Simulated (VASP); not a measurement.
Input of a VASP 6.6.1 run:

File INCAR:

```
PREC = Normal
ENCUT = 520
EDIFF = 1E-5
ISMEAR = 0
SIGMA = 0.15
LREAL = Auto
LASPH = T
NELM = 80
ALGO = Fast
ISIF = 3
LWAVE = F
LCHARG = F
GGA = PE
IBRION = 2
NSW = 110
EDIFFG = -0.03
ISYM = 0
KPAR = 4
```

Contents of KPOINTS:

```
regular mesh
0
Gamma
  4 4 3
```

The input POSCAR:

```
ZrBr3
1.0
    3.3218550200     -5.6625385100     -0.0282475600
    3.4845917100      5.7607741800      0.0474142600
   -2.0442010700      0.0193986000      7.4141092700
Zr Br
2 6
Direct
    0.1486284100      0.8870934100      0.0000804900
    0.8638390400      0.1463417300      0.0282190600
    0.9513608200      0.6010913900      0.2252539600
    0.4285816700      0.0742680900      0.8073714600
    0.1001072700      0.4688412700      0.7808600600
    0.5672397900      0.9143623600      0.2009932100
    0.7469199300      0.7463646400      0.7301671000
    0.2190551500      0.2328160000      0.2271578100
```

Potentials or basis: VASP PAW PBE potentials, release 64 (Zr_sv, Br).

Launch:

```sh
$ cat potpaw_PBE.64/Zr_sv/POTCAR potpaw_PBE.64/Br/POTCAR > POTCAR
$ mpirun -np 4 vasp_std > vasp.out
```

Task: Predict the relaxed volume.

Result: 35.02 Å³/atom.

Task: What does it give for the relaxed cell?

Result: a = 6.592 Å, b = 6.562 Å, c = 7.609 Å, α = 98.03°, β = 98.09°, γ = 117.83°.

Task: Estimate the band gap on the k mesh.

Result: 0.40 eV, indirect (least direct gap 0.55 eV).

Task: What does it give for the space group after relaxing (to 0.05 Å)?

Result: P-1 (No. 2).

Forces on the atoms (eV/Å):
```
Zr  -0.014  0.006 -0.002
Zr   0.028 -0.008  0.001
Br  -0.013  0.009 -0.013
Br  -0.012  0.011 -0.016
Br   0.013 -0.009  0.013
Br   0.004  0.009  0.011
Br   0.004 -0.002 -0.003
Br  -0.009 -0.016  0.010
```

Caveat: an odd mesh through Γ misses points on the zone boundary, where band edges often lie.

Time and hardware: the PBE cell relaxation behind this (8 atoms in its input) took 11 min of wall time on 4 MPI ranks of Intel Xeon Platinum 8488C (Sapphire Rapids). The host was shared, so the time is rough.

A closer look at the VASP input:

There is a warning in the output of the VASP run above:

```
You have a (more or less) 'small supercell' and for smaller cells
it is recommended to use the reciprocal-space projection scheme!
The real-space optimization is not efficient for small cells and it
is also less accurate ...
Therefore, set LREAL=.FALSE. in the INCAR file.
```

LREAL = Auto evaluates the projectors on a real-space grid. That approximation is meant to save time in large cells, and LREAL = .FALSE. avoids its error.

The run was repeated with this line in the INCAR, all else as before:

```
LREAL = .FALSE.
```

The warning no longer appears.

|  | first run | second run |
| --- | --- | --- |
| relaxed volume per atom (Å³) | 35.02 | 34.93 |
| relaxed length of the first cell vector (Å) | 6.592 | 6.578 |
| relaxed length of the second cell vector (Å) | 6.562 | 6.569 |
| relaxed length of the third cell vector (Å) | 7.609 | 7.603 |
| gap on the k mesh (eV) | 0.40 | 0.40 |

Here the values hardly move, which could only be known by checking.

Both runs used VASP 6.6.1, the later one in a build with local bug fixes. The second took 33 min on one core of an Intel Xeon 6975P-C, on a shared host.
